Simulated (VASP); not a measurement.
# GW-BSE spectrum of Te, part 2 of 3

Wanted: the lowest vertical excitons of Te and its absorption. The cell has space group P3_121. The start is a cell from a database of measured crystal structures.

VASP 6.6.1, plane waves and PAW; the level of theory is named at each step.

So far. Step 2 (Ground state): The cell has a gap of 0.128 eV on mesh and path. Spin-orbit coupling is left out, which can shift or reorder these edges. Forces of up to 0.30 eV/Å remain in these settings. Step 3 (Empty bands): WAVECAR now holds 232 bands for 18 electrons. Its independent-particle dielectric tensor has xx, yy, zz = 437.6, 437.6, 53.0 on this mesh, which isn't tested for convergence in mesh or bands and lacks local fields.

### 4. G0W0

This step: G0W0 on PBE; plane waves and PAW (Te_GW) (VASP 6.6.1).

G0W0 keeps orbitals and screening fixed and shifts each of the lowest NBANDSGW levels once. LWAVE keeps the quasiparticle levels in WAVECAR, and the W files hold the screened interaction for the next step.

INCAR

```
SYSTEM = Te
PREC = Accurate
ENCUT = 300
ISMEAR = 0
SIGMA = 0.01
LREAL = .FALSE.
GGA = PE
NBANDS = 232
ALGO = EVGW0
NELMGW = 1
ENCUTGW = 100
NOMEGA = 48
PRECFOCK = Fast
NBANDSGW = 24
LWAVE = .TRUE.
LCHARG = .FALSE.
```

POSCAR

```
Te
1.0
    4.4572000000      0.0000000000      0.0000000000
   -2.2286000000      3.8600484297      0.0000000000
    0.0000000000      0.0000000000      5.9290000000
Te
3
Direct
    0.2633000000      0.0000000000      0.3333333333
    0.0000000000      0.2633000000      0.6666666667
    0.7367000000      0.7367000000      0.0000000000
```

KPOINTS

```
Automatic mesh
0
Gamma
6 6 4
0 0 0
```

Potentials, in the order of the species: Te_GW (PBE family, release 64).

The run is started by

```console
> mpirun -np 8 vasp_std
```

Output:

```text
[banner, memory and clock lines left out]
running    8 mpi-ranks, on    1 nodes
 distrk:  each k-point on    8 cores,    1 groups
 distr:  one band on    1 cores,    8 groups

 POSCAR found type information on POSCAR Te
 POSCAR found :  1 types and       3 ions
 [... a notice as in an earlier step ...]

|                                                                             |
|           W    W    AA    RRRRR   N    N  II  N    N   GGGG   !!!           |
|           W    W   A  A   R    R  NN   N  II  NN   N  G    G  !!!           |
|           W    W  A    A  R    R  N N  N  II  N N  N  G       !!!           |
|           W WW W  AAAAAA  RRRRR   N  N N  II  N  N N  G  GGG   !            |
|           WW  WW  A    A  R   R   N   NN  II  N   NN  G    G                |
|           W    W  A    A  R    R  N    N  II  N    N   GGGG   !!!           |
|                                                                             |
|     The default for ENCUTGWSOFT is different in this version of VASP.       |
|     please manually set ENCUTGWSOFT =100 in the INCAR file.                 |
|                                                                             |

 LDA part: xc-table for (Slater+PW92), standard interpolation
 found WAVECAR, reading the header
 POSCAR, INCAR and KPOINTS ok, starting setup
 FFT: planning ... GRIDC
 FFT: planning ... GRID_SOFT
 FFT: planning ... GRID
 reading WAVECAR
 the WAVECAR file was read successfully
 initial charge from wavefunction
 available memory per node:     56.51 GB, setting MAXMEM to     57862

 The Fermi energy was updated, please check that it is located mid-gap
 values below the HOMO (VB) or above the LUMO (CB) will cause erroneous energies
 E-fermi :   5.9886

 calculate exact exchange contribution
 the WAVEDER file was read successfully
|                                                                             |
|           W    W    AA    RRRRR   N    N  II  N    N   GGGG   !!!           |
|           W    W   A  A   R    R  NN   N  II  NN   N  G    G  !!!           |
|           W    W  A    A  R    R  N N  N  II  N N  N  G       !!!           |
|           W WW W  AAAAAA  RRRRR   N  N N  II  N  N N  G  GGG   !            |
|           WW  WW  A    A  R   R   N   NN  II  N   NN  G    G                |
|           W    W  A    A  R    R  N    N  II  N    N   GGGG   !!!           |
|                                                                             |
|     Automatic setting of frequency mesh for GW failed. Frequency mesh       |
|     properly not suitable for determining QP energies. Consider             |
|     increasing number of kpoints.                                           |
|                                                                             |

energies w=
    0.000    0.000    0.271    0.000    0.540    0.000    0.807    0.000
    1.071    0.000    1.331    0.000    1.587    0.000    1.838    0.000
    2.084    0.000    2.326    0.000    2.564    0.000    2.797    0.000
    3.028    0.000    3.255    0.000    3.481    0.000    3.705    0.000
    3.930    0.000    4.156    0.000    4.383    0.000    4.613    0.000
    4.847    0.000    5.088    0.000    5.335    0.000    5.591    0.000
    5.857    0.000    6.137    0.000    6.432    0.000    6.747    0.000
    7.083    0.000    7.446    0.000    7.841    0.000    8.276    0.000
    8.758    0.000    9.298    0.000    9.911    0.000   10.614    0.000
   11.432    0.000   12.400    0.000   13.566    0.000   15.002    0.000
   16.815    0.000   19.176    0.000   22.380    0.000   26.967    0.000
   34.068    0.000   46.480    0.000   73.582    0.000  178.278    0.000
 responsefunction array rank=     256
 LDA part: xc-table for (Slater+PW92), standard interpolation

 min. memory requirement per mpi rank    288.7 MB, per node   2309.2 MB

 allocating   6 responsefunctions rank=   256
 shmem allocating  48 responsefunctions rank=   256
 response function shared by NCSHMEM nodes    1
 Doing            6  frequencies on each core in blocks of           48
NQ=   1    0.0000    0.0000    0.0000,
|.........|.........|.........|.........|.........|.........|.........|.........
 performed        845000 updates of chi_q(r,r)
 total number of BLAS operations        379.83 Gflops
NQ=   2    0.1667    0.0000    0.0000,
|.........|.........|.........|.........|.........|.........|.........|.........
 performed       2692000 updates of chi_q(r,r)
 total number of BLAS operations       1148.16 Gflops
NQ=   3    0.3333    0.0000    0.0000,
|.........|.........|.........|.........|.........|.........|.........|.........
 performed       4539000 updates of chi_q(r,r)
 total number of BLAS operations       1943.69 Gflops
NQ=   4    0.5000    0.0000    0.0000,
|.........|.........|.........|.........|.........|.........|.........|.........
 performed       5785000 updates of chi_q(r,r)
 total number of BLAS operations       2471.07 Gflops
NQ=   5    0.1667    0.1667    0.0000,
|.........|.........|.........|.........|.........|.........|.........|.........
 performed       7276000 updates of chi_q(r,r)
 total number of BLAS operations       3141.13 Gflops
NQ=   6    0.3333    0.1667    0.0000,
|.........|.........|.........|.........|.........|.........|.........|.........
 performed       9457000 updates of chi_q(r,r)
 total number of BLAS operations       4080.51 Gflops
NQ=   7    0.3333    0.3333    0.0000,
|.........|.........|.........|.........|.........|.........|.........|.........
 performed      10413000 updates of chi_q(r,r)
 total number of BLAS operations       4478.35 Gflops
NQ=   8    0.0000    0.0000    0.2500,
|.........|.........|.........|.........|.........|.........|.........|.........
 performed      11503000 updates of chi_q(r,r)
 total number of BLAS operations       4947.81 Gflops
NQ=   9    0.1667    0.0000    0.2500,
|.........|.........|.........|.........|.........|.........|.........|.........
 performed      13350000 updates of chi_q(r,r)
 total number of BLAS operations       5764.04 Gflops
NQ=  10    0.0000    0.1667    0.2500,
|.........|.........|.........|.........|.........|.........|.........|.........
 performed      15197000 updates of chi_q(r,r)
 total number of BLAS operations       6580.28 Gflops
NQ=  11    0.3333    0.0000    0.2500,
|.........|.........|.........|.........|.........|.........|.........|.........
 performed      17044000 updates of chi_q(r,r)
 total number of BLAS operations       7341.89 Gflops
NQ=  12    0.0000    0.3333    0.2500,
|.........|.........|.........|.........|.........|.........|.........|.........
 performed      18891000 updates of chi_q(r,r)
 total number of BLAS operations       8103.49 Gflops
NQ=  13    0.5000    0.0000    0.2500,
|.........|.........|.........|.........|.........|.........|.........|.........
 performed      20738000 updates of chi_q(r,r)
 total number of BLAS operations       8912.79 Gflops
NQ=  14    0.1667    0.1667    0.2500,
|.........|.........|.........|.........|.........|.........|.........|.........
 performed      22919000 updates of chi_q(r,r)
 total number of BLAS operations       9868.44 Gflops
NQ=  15    0.3333    0.1667    0.2500,
|.........|.........|.........|.........|.........|.........|.........|.........
 performed      25100000 updates of chi_q(r,r)
 total number of BLAS operations      10799.74 Gflops
NQ=  16   -0.1667    0.5000    0.2500,
|.........|.........|.........|.........|.........|.........|.........|.........
 performed      27281000 updates of chi_q(r,r)
 total number of BLAS operations      11731.04 Gflops
NQ=  17    0.3333    0.3333    0.2500,
|.........|.........|.........|.........|.........|.........|.........|.........
 performed      28504000 updates of chi_q(r,r)
 total number of BLAS operations      12240.03 Gflops
NQ=  18    0.0000    0.0000    0.5000,
|.........|.........|.........|.........|.........|.........|.........|.........
 performed      29349000 updates of chi_q(r,r)
 total number of BLAS operations      12662.67 Gflops
NQ=  19    0.1667    0.0000    0.5000,
|.........|.........|.........|.........|.........|.........|.........|.........
 performed      31196000 updates of chi_q(r,r)
 total number of BLAS operations      13542.62 Gflops
NQ=  20    0.3333    0.0000    0.5000,
|.........|.........|.........|.........|.........|.........|.........|.........
 performed      33043000 updates of chi_q(r,r)
 total number of BLAS operations      14310.95 Gflops
NQ=  21    0.5000    0.0000    0.5000,
|.........|.........|.........|.........|.........|.........|.........|.........
 performed      34289000 updates of chi_q(r,r)
 total number of BLAS operations      14811.17 Gflops
NQ=  22    0.1667    0.1667    0.5000,
|.........|.........|.........|.........|.........|.........|.........|.........
 performed      35780000 updates of chi_q(r,r)
 total number of BLAS operations      15442.24 Gflops
NQ=  23    0.3333    0.1667    0.5000,
|.........|.........|.........|.........|.........|.........|.........|.........
 performed      37961000 updates of chi_q(r,r)
 total number of BLAS operations      16365.49 Gflops
NQ=  24    0.3333    0.3333    0.5000,
|.........|.........|.........|.........|.........|.........|.........|.........
 performed      38917000 updates of chi_q(r,r)
 total number of BLAS operations      16763.33 Gflops
 resolving degeneracies of screened two electron integrals

 calculate QP shifts <psi_nk| G(iteration)W_0 |psi_nk>: iteration 1
 writing wavefunctions
 entering main loop
```

Run time: 3.6 min. Hardware: 8 MPI ranks of Intel Xeon 6975P-C (Granite Rapids), shared host; peak memory 2.7 GiB.

Parts of OUTCAR (step 4):

```text
 Found     24 irreducible k-points:

   k-points           NKPTS =     24   k-points in BZ     NKDIM =    144   number of bands    NBANDS=    232

   NELECT =      18.0000    total number of electrons

 E-fermi :   5.9886

 QP shifts <psi_nk| G(iteration)W_0 |psi_nk>: iteration 1
 for sc-GW calculations column KS-energies equals QP-energies in previous step
 and V_xc(KS)=  KS-energies - (<T + V_ion + V_H > + <T+V_H+V_ion>^1  + <V_x>^1)
 k-point   1 :       0.0000    0.0000    0.0000
  band No.  KS-energies  QP-energies   sigma(KS)   V_xc(KS)     V^pw_x(r,r')   Z            occupation Imag(sigma)
    ...
      6       3.1220       2.9009     -11.1138     -10.8039     -12.5902       0.7136       2.0000       0.1816
      7       4.2643       3.9521     -10.6033     -10.1605     -12.1622       0.7050       2.0000       0.1598
      8       4.2643       3.9521     -10.6033     -10.1605     -12.1622       0.7050       2.0000       0.1598
      9       5.1738       4.8567     -10.8454     -10.4015     -12.0805       0.7144       2.0000       0.1257
     10       6.9446       7.0126     -10.4547     -10.5496      -7.1612       0.7160       0.0000      -0.0442
     11       6.9446       7.0126     -10.4547     -10.5496      -7.1612       0.7160       0.0000      -0.0442
     12       7.5807       7.6387     -10.2970     -10.3783      -6.5796       0.7128       0.0000      -0.0662
     13      10.8927      10.7239      -8.4007      -8.1766      -3.9626       0.7530       0.0000      -0.1271
    ...

 k-point   2 :       0.1667    0.0000    0.0000
  band No.  KS-energies  QP-energies   sigma(KS)   V_xc(KS)     V^pw_x(r,r')   Z            occupation Imag(sigma)
    ...
      6       2.8141       2.5211     -10.7927     -10.3747     -12.8313       0.7011       2.0000       0.2388
      7       4.6442       4.3738     -10.8893     -10.5108     -12.0655       0.7146       2.0000       0.1373
      8       4.9983       4.7097     -10.9354     -10.5330     -12.0269       0.7174       2.0000       0.1256
      9       5.1420       4.8506     -10.8470     -10.4419     -11.8043       0.7193       2.0000       0.1195
     10       6.7832       6.8371     -10.2505     -10.3247      -7.1304       0.7273       0.0000      -0.0324
     11       6.8848       6.9422     -10.3300     -10.4094      -7.1350       0.7231       0.0000      -0.0381
     12       7.4771       7.5205     -10.2367     -10.2973      -6.6377       0.7171       0.0000      -0.0591
     13      10.3500      10.1587      -8.1075      -7.8531      -3.7032       0.7517       0.0000      -0.1166
    ...

 k-point   3 :       0.3333    0.0000    0.0000
  band No.  KS-energies  QP-energies   sigma(KS)   V_xc(KS)     V^pw_x(r,r')   Z            occupation Imag(sigma)
    ...
      6       2.3526       2.0410     -10.5365     -10.0890     -12.9664       0.6965       2.0000       0.3052
      7       3.5569       3.2628     -10.3682      -9.9524     -12.0010       0.7075       2.0000       0.1981
      8       4.8797       4.5963     -10.8049     -10.4113     -11.7712       0.7200       2.0000       0.1233
      9       5.0912       4.8022     -10.9529     -10.5507     -12.0060       0.7183       2.0000       0.1250
     10       6.8455       6.8768     -10.1258     -10.1687      -6.9441       0.7295       0.0000      -0.0363
     11       7.0188       7.0593     -10.0774     -10.1330      -6.7515       0.7282       0.0000      -0.0409
     12       8.7338       8.8027     -10.8911     -10.9882      -6.9706       0.7092       0.0000      -0.1365
     13       9.3453       9.1223      -7.9538      -7.6602      -3.8159       0.7596       0.0000      -0.0895
    ...

[... 8 parts as in an earlier step ...]

[... 5 further parts left out ...]
```

Numbers from this step:

```yaml
quasiparticle_gap_on_the_mesh: 0.4636 eV
smallest_direct_quasiparticle_gap_on_the_mesh: 0.4636 eV
gap_of_the_starting_orbitals_on_the_mesh: 0.1535 eV
```

GW takes the gap from 0.153 to 0.464 eV. The mesh misses a band edge: at the starting level the path gave a gap 0.03 eV smaller. Spin-orbit coupling is left out. The value holds for 232 bands, ENCUTGW = 100 eV and this mesh, and isn't shown to be converged in them. VASP warns that the automatic setting of its frequency mesh failed and advises more k points, so the value is in doubt.

### Rerun on a finer frequency grid

One thing was left open. The log of the run of step 4 says:

```text
 -----------------------------------------------------------------------------
|                                                                             |
|           W    W    AA    RRRRR   N    N  II  N    N   GGGG   !!!           |
|           W    W   A  A   R    R  NN   N  II  NN   N  G    G  !!!           |
|           W    W  A    A  R    R  N N  N  II  N N  N  G       !!!           |
|           W WW W  AAAAAA  RRRRR   N  N N  II  N  N N  G  GGG   !            |
|           WW  WW  A    A  R   R   N   NN  II  N   NN  G    G                |
|           W    W  A    A  R    R  N    N  II  N    N   GGGG   !!!           |
|                                                                             |
|     Automatic setting of frequency mesh for GW failed. Frequency mesh       |
|     properly not suitable for determining QP energies. Consider             |
|     increasing number of kpoints.                                           |
|                                                                             |
 -----------------------------------------------------------------------------
```

NOMEGA = 48 has to cover frequencies up to 178 eV, and near 10 eV its points are 0.70 eV apart. Its first step, 0.27 eV, is too large beside a starting gap of 0.15 eV. The warning suggests more k points, but the grid itself can be refined on the same mesh. A coarse grid also brings a wide broadening, because the default CSHIFT goes as OMEGAMAX/NOMEGA, and that shifts the quasiparticle levels.

The cure is more frequencies, with the end of the grid's dense part (OMEGAMAX) set by hand. CSHIFT is fixed as well, or the broadening would change with every grid. After a fresh ground state and empty bands, the GW step runs with these changes:

```diff
-NOMEGA = 48
+NOMEGA = 768
+MAXMEM = 1400
+OMEGAMAX = 30
+CSHIFT = 0.2
```

MAXMEM only caps each rank's memory. All runs of the test:

| run | NOMEGA | OMEGAMAX (eV) | CSHIFT (eV) | spacing near 10 eV (eV) | grid warning | gap (eV) | wall time |
| --- | --- | --- | --- | --- | --- | --- | --- |
| first run | 48 | default | default | 0.70 | yes | 0.464 | 3.6 min |
| the same again | 48 | default | default | 0.70 | yes | 0.464 | 5.7 min |
| test | 192 | 30 | 0.4 | 0.12 | yes | 0.464 | 5.8 min |
| test | 192 | 30 | 0.2 | 0.12 | yes | 0.439 | 6.1 min |
| test | 384 | 30 | 0.2 | 0.06 | yes | 0.438 | 7.1 min |
| rerun | 768 | 30 | 0.2 | 0.06 | no | 0.438 | 9.6 min |

Doubling the grid from 384 to 768 points moves the gap by under 1 meV, and the warning is gone. By the logs the larger grid is no finer near 10 eV, so it doesn't test the spacing there. Halving the broadening from 0.4 to 0.2 eV moves it by 25 meV. Apart from that spacing, that leaves about 0.02 eV of doubt from the frequency integration. The first run was on 8 MPI ranks of Intel Xeon 6975P-C (Granite Rapids), shared host. The new runs used another build of VASP 6.6.1, on 8 MPI ranks of AMD EPYC (Zen 4) in a virtual machine, shared host.

The gap goes from 0.464 to 0.438 eV. So the coarse grid happened to matter little here, which only the rerun could show. Convergence in the bands, the response cutoff and the k mesh is a separate matter, which this test doesn't settle.

(Continued in part 3 of 3.)

[Lines on the potential files, build, host, timing and source positions are cut from VASP's logs without a mark.]

[Logs are printed without paths, hosts, clocks, repeated set-up lines and the standing remarks that a program may print on its own settings, such as how far it seeks lower states.]

[Hosts, paths, dates, database ids (printed as entryN), source tags and the programs' standing remarks are cut or masked in the printed files.]

[Pressures printed for these runs are not shown converged in the cutoff: they can be off by several GPa and have the wrong sign.]
